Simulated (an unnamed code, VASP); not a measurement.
## Cross-check of TiTe2 between VASP and the unnamed code

Wanted: the spread between two codes on one cell, functional and k mesh. The cell is taken from a series of runs on this material, whose earlier steps may have relaxed, scaled, displaced or heated it; both programs get it as it stands.

Calculated with the unnamed code; plane waves, with VASP 6.6.1 beside it; LDA.

### Step 1. Set-up

The cell holds 3 atoms: 1 Ti and 2 Te. Cell: a = 3.631 Å, b = 3.631 Å, c = 16.300 Å, α = 90.0°, β = 90.0°, γ = 120.0°. Vacuum lies along c.

Structure file:

```xyz
3
Lattice="3.6307 0.0000 0.0000 -1.8154 3.1443 0.0000 0.0000 0.0000 16.3000" Properties=species:S:1:pos:R:3
Ti    0.0000    0.0000    8.1500
Te    0.0000    2.0962    9.8876
Te    1.8154    1.0481    6.4124
```

### Step 2. VASP: zone-centre phonons, LDA

Second derivatives magnify differences that forces hide, and they need a tight electronic threshold.

Lines of VASP's logs that name or quote its potential files are left out.

The input, INCAR:

```
SYSTEM = TiTe2
PREC = Accurate
ENCUT = 500
EDIFF = 1E-08
NELM = 120
ISMEAR = 0
SIGMA = 0.27211
LREAL = .FALSE.
ALGO = Normal
GGA = CA
NBANDS = 18
LASPH = .TRUE.
LORBIT = 11
LWAVE = .FALSE.
LCHARG = .FALSE.
ISIF = 2
LDIPOL = .TRUE.
IDIPOL = 3
DIPOL = 0.5 0.5 0.5
LVHAR = .TRUE.
IBRION = 8
GGA_COMPAT = .FALSE.
NELMDL = -8
KPAR = 2
```

The input, POSCAR:

```
TiTe2
1.0
    3.6307034761      0.0000000000      0.0000000000
   -1.8153517380      3.1442814439      0.0000000000
    0.0000000000      0.0000000000     16.2999999993
Ti Te
1 2
Direct
    0.0000000000      0.0000000000      0.5000000000
    0.3333333333      0.6666666667      0.6066004585
    0.6666666667      0.3333333333      0.3933995415
```

The input, KPOINTS:

```
Automatic mesh
0
Gamma
12 12 1
0 0 0
```

PAW data sets: Ti_sv and Te (LDA family, release 64).

The run is started by

```console
$ mpirun -np 2 vasp_std
```

The program printed:

```text
[banner, memory and clock lines left out]
running    2 mpi-ranks, on    1 nodes
 distrk:  each k-point on    1 cores,    2 groups
 distr:  one band on    1 cores,    1 groups

 POSCAR found type information on POSCAR TiTe
 POSCAR found :  2 types and       3 ions
 LDA part: xc-table for (Slater(with rela. corr.)+CA(PZ))
 , standard interpolation
 POSCAR, INCAR and KPOINTS ok, starting setup
 FFT: planning ... GRIDC
 FFT: planning ... GRID_SOFT
 FFT: planning ... GRID
 WAVECAR not read
 entering main loop
       N       E                     dE             d eps       ncg     rms          rms(c)
DAV:   1     0.148645247843E+03    0.14865E+03   -0.11063E+04   820   0.106E+03
DAV:   2    -0.105718145259E+01   -0.14970E+03   -0.14636E+03   866   0.249E+02
DAV:   3    -0.188450597467E+02   -0.17788E+02   -0.17582E+02  1204   0.749E+01
DAV:   4    -0.199985070893E+02   -0.11534E+01   -0.11486E+01   914   0.183E+01
DAV:   5    -0.201064931559E+02   -0.10799E+00   -0.10793E+00  1082   0.442E+00
DAV:   6    -0.201074954204E+02   -0.10023E-02   -0.10021E-02   966   0.541E-01
DAV:   7    -0.201075330801E+02   -0.37660E-04   -0.37659E-04  1066   0.851E-02
DAV:   8    -0.201075333576E+02   -0.27748E-06   -0.27746E-06   942   0.863E-03    0.125E+01
DAV:   9    -0.198499377324E+02    0.25760E+00   -0.29205E+01   816   0.376E+01    0.129E+01
DAV:  10    -0.184699309423E+02    0.13800E+01   -0.25808E+01   852   0.326E+01    0.565E+00
DAV:  11    -0.181445440693E+02    0.32539E+00   -0.12396E+00   790   0.825E+00    0.194E+00
DAV:  12    -0.181137620096E+02    0.30782E-01   -0.40612E-01   958   0.412E+00    0.110E+00
DAV:  13    -0.181076444185E+02    0.61176E-02   -0.94474E-02   858   0.261E+00    0.531E-01
DAV:  14    -0.181060062819E+02    0.16381E-02   -0.17655E-02   772   0.106E+00    0.226E-01
[...]
DAV:  20    -0.181062620666E+02   -0.10560E-03   -0.34192E-05   904   0.433E-02    0.862E-03
DAV:  21    -0.181063365745E+02   -0.74508E-04   -0.62105E-06   742   0.154E-02    0.113E-02
DAV:  22    -0.181063527601E+02   -0.16186E-04   -0.72135E-07   850   0.293E-03    0.456E-03
DAV:  23    -0.181063597368E+02   -0.69767E-05   -0.32349E-07   740   0.226E-03    0.123E-03
DAV:  24    -0.181063607031E+02   -0.96636E-06   -0.70738E-08   762   0.127E-03    0.410E-04
DAV:  25    -0.181063609275E+02   -0.22431E-06   -0.10325E-08   618   0.482E-04    0.361E-04
DAV:  26    -0.181063609441E+02   -0.16633E-07   -0.72590E-10   612   0.170E-04    0.168E-04
DAV:  27    -0.181063609491E+02   -0.49708E-08   -0.36895E-10   486   0.148E-04
   1 F= -.18106361E+02 E0= -.18079482E+02  d E =-.537583E-01
 Linear response reoptimize wavefunctions to high precision
DAV:   1    -0.181063609491E+02   -0.34106E-10   -0.75111E-11   530   0.636E-05
 Linear response DOF=           4
 Linear response progress:
  Degree of freedom:   1/  4
       N       E                     dE             d eps       ncg     rms          rms(c)
RMM:   1    -0.720784548396E+00   -0.72078E+00    0.13701E+01  1567   0.127E+02
RMM:   2    -0.680561060229E+00    0.40223E-01   -0.43990E-01  2654   0.511E+00    0.199E-01
RMM:   3    -0.677574699881E+00    0.29864E-02   -0.23195E-02  3037   0.111E+00    0.988E-02
RMM:   4    -0.677904085400E+00   -0.32939E-03   -0.14834E-02  3581   0.483E-01    0.355E-02
RMM:   5    -0.679232553733E+00   -0.13285E-02   -0.11080E-03  3635   0.171E-01    0.172E-02
RMM:   6    -0.679739463412E+00   -0.50691E-03   -0.29566E-04  3596   0.783E-02    0.130E-02
RMM:   7    -0.679833316773E+00   -0.93853E-04   -0.56989E-05  3551   0.388E-02    0.256E-03
RMM:   8    -0.679784426186E+00    0.48891E-04   -0.22745E-05  4019   0.192E-02    0.123E-03
RMM:   9    -0.679809872164E+00   -0.25446E-04   -0.10780E-05  4007   0.984E-03    0.395E-04
RMM:  10    -0.679814178038E+00   -0.43059E-05   -0.81093E-06  4093   0.559E-03    0.226E-04
RMM:  11    -0.679822592258E+00   -0.84142E-05   -0.64505E-06  3934   0.373E-03    0.861E-05
RMM:  12    -0.679820909273E+00    0.16830E-05   -0.49178E-06  4170   0.256E-03    0.511E-05
RMM:  13    -0.679821454621E+00   -0.54535E-06   -0.42570E-06  4006   0.191E-03    0.452E-05
RMM:  14    -0.679822637387E+00   -0.11828E-05   -0.35977E-06  4029   0.152E-03    0.180E-05
RMM:  15    -0.679822732595E+00   -0.95208E-07   -0.31791E-06  4174   0.127E-03    0.258E-05
RMM:  16    -0.679822201114E+00    0.53148E-06   -0.28751E-06  3746   0.111E-03    0.871E-05
RMM:  17    -0.679823013565E+00   -0.81245E-06   -0.25162E-06  3591   0.990E-04    0.624E-05
RMM:  18    -0.679823099774E+00   -0.86209E-07   -0.22006E-06  4037   0.874E-04    0.688E-05
RMM:  19    -0.679823158118E+00   -0.58344E-07   -0.20358E-06  4128   0.789E-04    0.794E-05
RMM:  20    -0.679823257652E+00   -0.99535E-07   -0.18077E-06  3732   0.721E-04    0.795E-05
RMM:  21    -0.679823460025E+00   -0.20237E-06   -0.15699E-06  3455   0.666E-04    0.749E-05
 first order change of Fermi-energy  -0.14564E-02
 force on displaced ion       1 direction 1 :  -4.789   0.000   0.000
 Linear response progress:
  Degree of freedom:   2/  4
       N       E                     dE             d eps       ncg     rms          rms(c)
RMM:   1    -0.698755856105E+00   -0.69876E+00    0.27764E+01   696   0.130E+02
RMM:   2    -0.774527874489E+00   -0.75772E-01   -0.55785E-01  1201   0.409E+00    0.729E-01
RMM:   3    -0.695236735298E+00    0.79291E-01   -0.20199E-01  1238   0.182E+00    0.535E-01
RMM:   4    -0.670727212426E+00    0.24510E-01   -0.18864E-02  1222   0.763E-01    0.143E-01
RMM:   5    -0.670522494802E+00    0.20472E-03   -0.56751E-03  1379   0.357E-01    0.616E-02
RMM:   6    -0.671085642332E+00   -0.56315E-03   -0.17313E-03  1539   0.153E-01    0.658E-02
RMM:   7    -0.672094615996E+00   -0.10090E-02   -0.24570E-04  1417   0.750E-02    0.203E-02
RMM:   8    -0.673052588401E+00   -0.95797E-03   -0.21970E-04  1329   0.613E-02    0.263E-02
RMM:   9    -0.673070858458E+00   -0.18270E-04   -0.59694E-05  1480   0.319E-02    0.176E-02
RMM:  10    -0.673434926936E+00   -0.36407E-03   -0.91928E-05  1406   0.346E-02    0.629E-03
RMM:  11    -0.673582744907E+00   -0.14782E-03   -0.42150E-05  1447   0.193E-02    0.901E-03
RMM:  12    -0.673899580387E+00   -0.31684E-03   -0.34859E-05  1371   0.178E-02    0.275E-03
RMM:  13    -0.673998770645E+00   -0.99190E-04   -0.26586E-05  1504   0.116E-02    0.149E-03
RMM:  14    -0.674037751014E+00   -0.38980E-04   -0.19333E-05  1506   0.808E-03    0.950E-04
[...]
RMM:  28    -0.674038535712E+00   -0.84844E-07   -0.48716E-06  1564   0.158E-03    0.301E-04
RMM:  29    -0.674038611360E+00   -0.75648E-07   -0.46096E-06  1448   0.148E-03    0.332E-04
RMM:  30    -0.674038679903E+00   -0.68543E-07   -0.42727E-06  1552   0.139E-03    0.362E-04
RMM:  31    -0.674038740952E+00   -0.61049E-07   -0.38741E-06  1379   0.131E-03    0.392E-04
RMM:  32    -0.674038794092E+00   -0.53140E-07   -0.36408E-06  1394   0.124E-03    0.420E-04
RMM:  33    -0.674038843505E+00   -0.49412E-07   -0.33568E-06  1618   0.117E-03    0.450E-04
RMM:  34    -0.674038888072E+00   -0.44567E-07   -0.31936E-06  1577   0.111E-03    0.477E-04
RMM:  35    -0.674038928154E+00   -0.40083E-07   -0.27821E-06  1589   0.105E-03    0.503E-04
 first order change of Fermi-energy   0.55019E-03
 force on displaced ion       1 direction 3 :  -0.000  -0.000 -43.248
 Linear response progress:
  Degree of freedom:   3/  4
       N       E                     dE             d eps       ncg     rms          rms(c)
RMM:   1    -0.428291223102E-01   -0.42829E-01    0.44997E-03  6344   0.112E+00
RMM:   2    -0.410799783582E-01    0.17491E-02   -0.39472E-03  5455   0.351E-01    0.755E-02
RMM:   3    -0.412400152270E-01   -0.16004E-03   -0.75453E-04  6130   0.129E-01    0.383E-02
RMM:   4    -0.413035635809E-01   -0.63548E-04   -0.15256E-04  6618   0.529E-02    0.290E-02
RMM:   5    -0.414004674885E-01   -0.96904E-04   -0.39906E-05  6001   0.322E-02    0.343E-03
RMM:   6    -0.413916469888E-01    0.88205E-05   -0.11742E-05  6594   0.142E-02    0.211E-03
RMM:   7    -0.413900801946E-01    0.15668E-05   -0.35140E-06  6479   0.712E-03    0.151E-03
RMM:   8    -0.413897917180E-01    0.28848E-06   -0.35447E-07  6401   0.366E-03    0.455E-04
RMM:   9    -0.413901260869E-01   -0.33437E-06   -0.93687E-07  7014   0.177E-03    0.194E-04
RMM:  10    -0.413900486563E-01    0.77431E-07    0.55675E-07  7115   0.863E-04    0.829E-05
RMM:  11    -0.413901221800E-01   -0.73524E-07   -0.10471E-07  6998   0.460E-04    0.279E-05
RMM:  12    -0.413901133218E-01    0.88582E-08    0.20897E-07  7129   0.254E-04    0.132E-05
RMM:  13    -0.413901338323E-01   -0.20511E-07   -0.83610E-08  7075   0.147E-04    0.363E-06
RMM:  14    -0.413901325585E-01    0.12738E-08    0.59188E-08  7216   0.880E-05    0.108E-06
 first order change of Fermi-energy   0.24845E-03
 force on displaced ion       2 direction 1 :  -3.404  -0.001   0.001
 Linear response progress:
  Degree of freedom:   4/  4
       N       E                     dE             d eps       ncg     rms          rms(c)
RMM:   1    -0.182242670103E+00   -0.18224E+00   -0.24099E-01  1443   0.358E+00
RMM:   2    -0.960816416452E-01    0.86161E-01   -0.68866E-02  1461   0.891E-01    0.488E-01
RMM:   3    -0.781015552045E-01    0.17980E-01   -0.59344E-02  1387   0.819E-01    0.268E-01
RMM:   4    -0.710952060215E-01    0.70063E-02   -0.51885E-03  1303   0.407E-01    0.805E-02
RMM:   5    -0.710946288954E-01    0.57713E-06   -0.11578E-03  1355   0.216E-01    0.842E-02
RMM:   6    -0.711382023424E-01   -0.43573E-04   -0.39910E-04  1417   0.120E-01    0.585E-02
RMM:   7    -0.713702757101E-01   -0.23207E-03   -0.14652E-04  1656   0.551E-02    0.306E-02
RMM:   8    -0.716457233094E-01   -0.27545E-03   -0.63290E-05  1459   0.377E-02    0.906E-03
RMM:   9    -0.717412538183E-01   -0.95531E-04   -0.21686E-05  1588   0.189E-02    0.597E-03
RMM:  10    -0.719052988853E-01   -0.16405E-03   -0.12459E-05  1543   0.118E-02    0.736E-03
RMM:  11    -0.720842241763E-01   -0.17893E-03   -0.11455E-05  1484   0.901E-03    0.421E-03
RMM:  12    -0.721452804213E-01   -0.61056E-04   -0.87600E-06  1503   0.548E-03    0.122E-03
RMM:  13    -0.721952284831E-01   -0.49948E-04   -0.39144E-06  1532   0.402E-03    0.138E-03
RMM:  14    -0.722207524792E-01   -0.25524E-04   -0.44499E-06  1488   0.238E-03    0.769E-04
[...]
RMM:  22    -0.722238022046E-01    0.38996E-07   -0.33829E-07  1655   0.552E-05    0.887E-06
RMM:  23    -0.722237928445E-01    0.93601E-08   -0.14047E-07  1630   0.454E-05    0.119E-05
RMM:  24    -0.722238169693E-01   -0.24125E-07   -0.28075E-07  1694   0.379E-05    0.656E-06
RMM:  25    -0.722238096885E-01    0.72808E-08   -0.15056E-07  1645   0.340E-05    0.127E-06
RMM:  26    -0.722238127002E-01   -0.30117E-08   -0.26050E-07  1595   0.324E-05    0.560E-07
RMM:  27    -0.722238115982E-01    0.11020E-08   -0.10806E-07  1448   0.313E-05    0.560E-07
RMM:  28    -0.722238122773E-01   -0.67905E-09   -0.35844E-07  1372   0.309E-05    0.275E-07
RMM:  29    -0.722238121069E-01    0.17037E-09   -0.47788E-08  1316   0.306E-05    0.183E-07
 first order change of Fermi-energy   0.38042E+00
 force on displaced ion       2 direction 3 :   0.000  -0.000   0.478
 Linear response finished
```

Parts of OUTCAR (step 2):

```text
ion  position               nearest neighbor table
   1  0.000  0.000  0.500-   2 2.72   3 2.72   2 2.72   3 2.72   3 2.72   2 2.72
   2  0.333  0.667  0.607-   1 2.72   1 2.72   1 2.72
   3  0.667  0.333  0.393-   1 2.72   1 2.72   1 2.72

  LATTYP: Found a hexagonal cell.
 ALAT       =     3.6307034761
 C/A-ratio  =     4.4894880859

 Subroutine GETGRP returns: Found 12 space group operations
 (whereof 12 operations were pure point group operations)

The static configuration has the point symmetry D_3d.

 Found     19 irreducible k-points:

   k-points           NKPTS =     19   k-points in BZ     NKDIM =     19   number of bands    NBANDS=     18

   dimension x,y,z NGX =    28 NGY =   28 NGZ =  120
   dimension x,y,z NGXF=    56 NGYF=   56 NGZF=  240

   ENCUT  =  500.0 eV  36.75 Ry    6.06 a.u.   6.62  6.62 29.72*2*pi/ulx,y,z

   NELECT =      24.0000    total number of electrons

 k-points in reciprocal lattice and weights: Automatic mesh
   0.00000000  0.00000000  0.00000000       0.007
   0.08333333 -0.00000000  0.00000000       0.042
   0.16666667 -0.00000000  0.00000000       0.042
   0.25000000 -0.00000000  0.00000000       0.042
   0.33333333 -0.00000000  0.00000000       0.042
   0.41666667  0.00000000  0.00000000       0.042
   0.50000000 -0.00000000  0.00000000       0.021
   0.08333333  0.08333333  0.00000000       0.042
   0.16666667  0.08333333  0.00000000       0.083
[...]
0.33333333  0.25000000  0.00000000       0.083
   0.33333333  0.33333333  0.00000000       0.014

 dipolmoment           0.000000      0.000000     -0.000000 electrons x Angstroem

 average (electrostatic) potential at core
       1 -81.2216       2 -94.7943       3 -94.7943

  Total       -0.0374458     -0.0374458      0.0780043     -0.0000000      0.0000000     -0.0000000
  in kB       -0.3224142     -0.3224142      0.6716291     -0.0000000      0.0000000     -0.0000000
  external PRESSURE =       0.0089336 kB  Pullay stress =       0.0000000 kB

  energy-cutoff  :      500.00
  volume of cell :      186.08
      direct lattice vectors                 reciprocal lattice vectors
     3.630703476  0.000000000  0.000000000     0.275428717  0.159018844  0.000000000
    -1.815351738  3.144281444  0.000000000     0.000000000  0.318037688  0.000000000
     0.000000000  0.000000000 16.299999999     0.000000000  0.000000000  0.061349693

 POSITION                                       TOTAL-FORCE (eV/Angst)
 -----------------------------------------------------------------------------------
      0.00000      0.00000      8.15000         0.000000      0.000000      0.000000
     -0.00000      2.09619      9.88759        -0.000000      0.000000      0.025770
      1.81535      1.04809      6.41241         0.000000      0.000000     -0.025770
 -----------------------------------------------------------------------------------
    total drift:                               -0.000000     -0.000000     -0.000000

 Eigenvectors and eigenvalues of the dynamical matrix
 ----------------------------------------------------

   1 f  =   14.947088 THz    93.915326 2PiTHz  498.581201 cm-1    61.816163 meV
             X         Y         Z           dx          dy          dz
      0.000000  0.000000  8.150000    -0.000000   -0.000000   -0.994568
     -0.000000  2.096188  9.887587    -0.000000   -0.000000    0.073600
      1.815352  1.048094  6.412413     0.000000    0.000000    0.073600

   2 f  =    5.385613 THz    33.838802 2PiTHz  179.644697 cm-1    22.273094 meV
             X         Y         Z           dx          dy          dz
      0.000000  0.000000  8.150000     0.715859    0.574736   -0.000000
     -0.000000  2.096188  9.887587    -0.218633   -0.175532   -0.000000
      1.815352  1.048094  6.412413    -0.218633   -0.175532    0.000000

   3 f  =    5.385613 THz    33.838802 2PiTHz  179.644697 cm-1    22.273094 meV
             X         Y         Z           dx          dy          dz
      0.000000  0.000000  8.150000     0.574736   -0.715859   -0.000000
     -0.000000  2.096188  9.887587    -0.175532    0.218633   -0.000000
      1.815352  1.048094  6.412413    -0.175532    0.218633    0.000000

   4 f  =    4.191874 THz    26.338322 2PiTHz  139.825872 cm-1    17.336191 meV
             X         Y         Z           dx          dy          dz
      0.000000  0.000000  8.150000     0.000000    0.000000   -0.000000
     -0.000000  2.096188  9.887587    -0.000000   -0.000000    0.707107
      1.815352  1.048094  6.412413     0.000000    0.000000   -0.707107

   5 f  =    2.911875 THz    18.295851 2PiTHz   97.129697 cm-1    12.042542 meV
             X         Y         Z           dx          dy          dz
      0.000000  0.000000  8.150000     0.000000    0.000000   -0.000000
     -0.000000  2.096188  9.887587     0.551393    0.442680    0.000000
      1.815352  1.048094  6.412413    -0.551393   -0.442680   -0.000000

   6 f  =    2.911875 THz    18.295851 2PiTHz   97.129697 cm-1    12.042542 meV
             X         Y         Z           dx          dy          dz
      0.000000  0.000000  8.150000    -0.000000    0.000000    0.000000
     -0.000000  2.096188  9.887587    -0.442680    0.551393    0.000000
      1.815352  1.048094  6.412413     0.442680   -0.551393    0.000000

   7 f/i=    0.005576 THz     0.035035 2PiTHz    0.185997 cm-1     0.023061 meV
             X         Y         Z           dx          dy          dz
      0.000000  0.000000  8.150000    -0.257865   -0.301213    0.000000
     -0.000000  2.096188  9.887587    -0.422157   -0.493124    0.000000
      1.815352  1.048094  6.412413    -0.422157   -0.493124   -0.000000

   8 f/i=    0.005576 THz     0.035035 2PiTHz    0.185997 cm-1     0.023061 meV
             X         Y         Z           dx          dy          dz
      0.000000  0.000000  8.150000     0.301213   -0.257865    0.000000
     -0.000000  2.096188  9.887587     0.493124   -0.422157    0.000000
      1.815352  1.048094  6.412413     0.493124   -0.422157    0.000000

   9 f/i=    4.697092 THz    29.512697 2PiTHz  156.678114 cm-1    19.425602 meV
             X         Y         Z           dx          dy          dz
      0.000000  0.000000  8.150000    -0.000000    0.000000    0.104087
     -0.000000  2.096188  9.887587    -0.000000    0.000000    0.703266
      1.815352  1.048094  6.412413    -0.000000    0.000000    0.703266

 ELASTIC MODULI CONTR FROM IONIC RELAXATION (kBar)
 Direction    XX          YY          ZZ          XY          YZ          ZX
 --------------------------------------------------------------------------------
 XX        -136.5586    -99.7118   -236.9109     -0.0000     66.3899      0.0000
 YY         -99.7118   -136.5586   -236.9109     -0.0000    -66.3899     -0.0000
 ZZ        -236.9109   -236.9109   -475.1061     -0.0000     -0.0000      0.0000
 XY          -0.0000     -0.0000     -0.0000    -18.4234     -0.0000     55.8871
 YZ          66.3899    -66.3899     -0.0000     -0.0000   -239.2404     -0.0000
 ZX           0.0000     -0.0000      0.0000     55.8871     -0.0000   -169.5324
 --------------------------------------------------------------------------------

 vacuum level on the upper side and lower side of the slab         5.020         5.020
```

This run has no spin polarisation, so a moment on Ti, if there is one, isn't seen. Energies printed during the response cycles are not total energies of the cell.

### Going back: the dipole correction in a response run

The input of VASP's phonon run in step 2 combines linear response (IBRION = 8) with the dipole correction (LDIPOL). VASP doesn't warn of that, but in this version the combination can spoil the modes that move atoms along the normal. The modes show it: a free slab can be moved in any direction at no cost, so three of them must be zero, yet only two lie within 10 cm⁻¹ of zero.

The rerun leaves the dipole correction out. Changes to INCAR:

```diff
-LDIPOL = .TRUE.
-IDIPOL = 3
-DIPOL = 0.5 0.5 0.5
-LVHAR = .TRUE.
-KPAR = 2
+KPAR = 4
```

KPAR shares the k points among the ranks. The runs of the test:

| run | LDIPOL |
| --- | --- |
| first run | on |
| rerun | off |
| finite displacements | on |

The modes in cm⁻¹, with imaginary ones negative and each column sorted, so that a row need not be the same vibration throughout:

| no. | first run | rerun | finite displacements |
| --- | --- | --- | --- |
| 1 | -156.7 | -0.1 | -0.1 |
| 2 | -0.2 | -0.1 | 0.0 |
| 3 | -0.2 | 0.0 | 0.0 |
| 4 | 97.1 | 97.1 | 97.0 |
| 5 | 97.1 | 97.1 | 97.0 |
| 6 | 139.8 | 139.8 | 139.8 |
| 7 | 179.6 | 179.5 | 179.2 |
| 8 | 179.6 | 179.5 | 179.2 |
| 9 | 498.6 | 278.0 | 277.9 |

Finite displacements (IBRION = 6) are an independent check, and do work with the dipole correction. Row by row, the rerun and that check differ by at most 0.3 cm⁻¹. The first run was on 2 MPI ranks of Intel Xeon Platinum 8488C (Sapphire Rapids), shared host. The new runs used another build of VASP 6.6.1, on 4 MPI ranks of AMD EPYC (Zen 4) in a virtual machine, shared host.

Row by row, the first run and the rerun differ most at no. 1 (-156.7 against -0.1 cm⁻¹) and no. 9 (498.6 against 278.0 cm⁻¹). These values supersede the first ones. Other numbers and conclusions above still rest on the first settings, and may be off too.

(Continued in part 2 of 2.)

[Lines on the potential files, build, host, timing and source positions are cut from VASP's logs without a mark.]

[Logs are printed without paths, hosts, clocks, repeated set-up lines and the standing remarks that a program may print on its own settings, such as how far it seeks lower states.]

[Hosts, paths, dates, database ids (printed as entryN), source tags and the programs' standing remarks are cut or masked in the printed files.]

[VASP runs that did not converge can be left out without a line of their own.]
